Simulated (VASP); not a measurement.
**SbW2 in VASP: the effect of target pressure**

SbW2:

```xyz
3
Lattice="0.0000 3.1330 3.1330 3.1330 0.0000 3.1330 3.1330 3.1330 0.0000" Properties=species:S:1:pos:R:3 pbc="T T T"
Sb    3.1330    3.1330    3.1330
W     1.5665    1.5665    1.5665
W     4.6995    4.6995    4.6995
```

The cell comes from a database or a generator and needn't be the stable form of this composition.

Alike in all runs:

```yaml
Program: VASP 6.6.1
Task: relaxation of cell and atoms
Functional: PBE
Potentials_or_basis: VASP PAW PBE potentials, recommended
Cutoff: 600 eV
k_mesh: 7 × 7 × 7
Occupations: fermi-dirac, width 0.05 eV
Spin: no spin polarisation
```

Each run relaxes the cell or the atoms first.

Question: One run gave: relaxed volume 19.99 Å³/atom. Which target pressure did it use?
A. 10 GPa
B. 2 GPa
C. 0 GPa
D. 5 GPa
E. 30 GPa

Answer: D.

```csv
target pressure,target pressure,relaxed volume (Å³/atom)
0 GPa,-,20.53
2 GPa,2 GPa,20.30
5 GPa,5 GPa,19.99
10 GPa,10 GPa,19.50
20 GPa,20 GPa,18.68
30 GPa,30 GPa,18.01
```

Caveats: the cell is relaxed towards a set pressure, so the enthalpy falls and the energy may rise (some runs).

Time and hardware: 6 timed runs behind this (PBE cell relaxation; inputs of 3 atoms) took 38 to 78 s of wall time each (median 53 s), on one MPI rank of Intel Xeon 6975P-C (Granite Rapids). Launch command: `mpirun -np 1 vasp_std > vasp.out`. The hosts were shared, so the times are rough.

A second look at the settings:

The output of the VASP runs behind these results holds a warning:

```
Your highest band is occupied at some k-points! Unless you are
performing a calculation for an insulator or semiconductor, without
unoccupied bands, you have included TOO FEW BANDS!! Please increase
the parameter NBANDS in file INCAR to ensure that the highest band
is unoccupied at all k-points. It is always recommended to include
a few unoccupied bands to accelerate the convergence of
molecular-dynamics runs (even for insulators or semiconductors),
since the presence of unoccupied bands improves wavefunction
prediction and helps to suppress 'band-crossings'.
```

With so few bands the highest one wasn't always empty. A run without an empty band can't tell whether further states should be occupied, and if they should, its results are off.

Each run in the table below was done again with the change shown and all else as before. The warning no longer appears.

| run | change | quantity | first run | second run |
| --- | --- | --- | --- | --- |
| SbW2, PBE, 7×7×7 mesh, PSTRESS 100 | NBANDS default → 28 | relaxed volume per atom (Å³) | 19.50 | 19.50 |
| SbW2, PBE, 7×7×7 mesh, PSTRESS 200 | NBANDS default → 28 | relaxed volume per atom (Å³) | 18.68 | 18.68 |
| SbW2, PBE, 7×7×7 mesh, PSTRESS 300 | NBANDS default → 28 | relaxed volume per atom (Å³) | 18.01 | 18.01 |
| SbW2, PBE, 7×7×7 mesh, PSTRESS 50 | NBANDS default → 28 | relaxed volume per atom (Å³) | 19.99 | 19.99 |
| SbW2, PBE, 7×7×7 mesh, PSTRESS 20 | NBANDS default → 28 | relaxed volume per atom (Å³) | 20.30 | 20.30 |
| SbW2, PBE, 7×7×7 mesh, PSTRESS 0 | NBANDS default → 28 | relaxed volume per atom (Å³) | 20.53 | 20.53 |

The values in the table hardly move, which could only be known by checking.

All runs used VASP 6.6.1, the later ones in a build with local bug fixes. The second runs took 49 s to 107 s each on one core of an Intel Xeon, on a shared host.
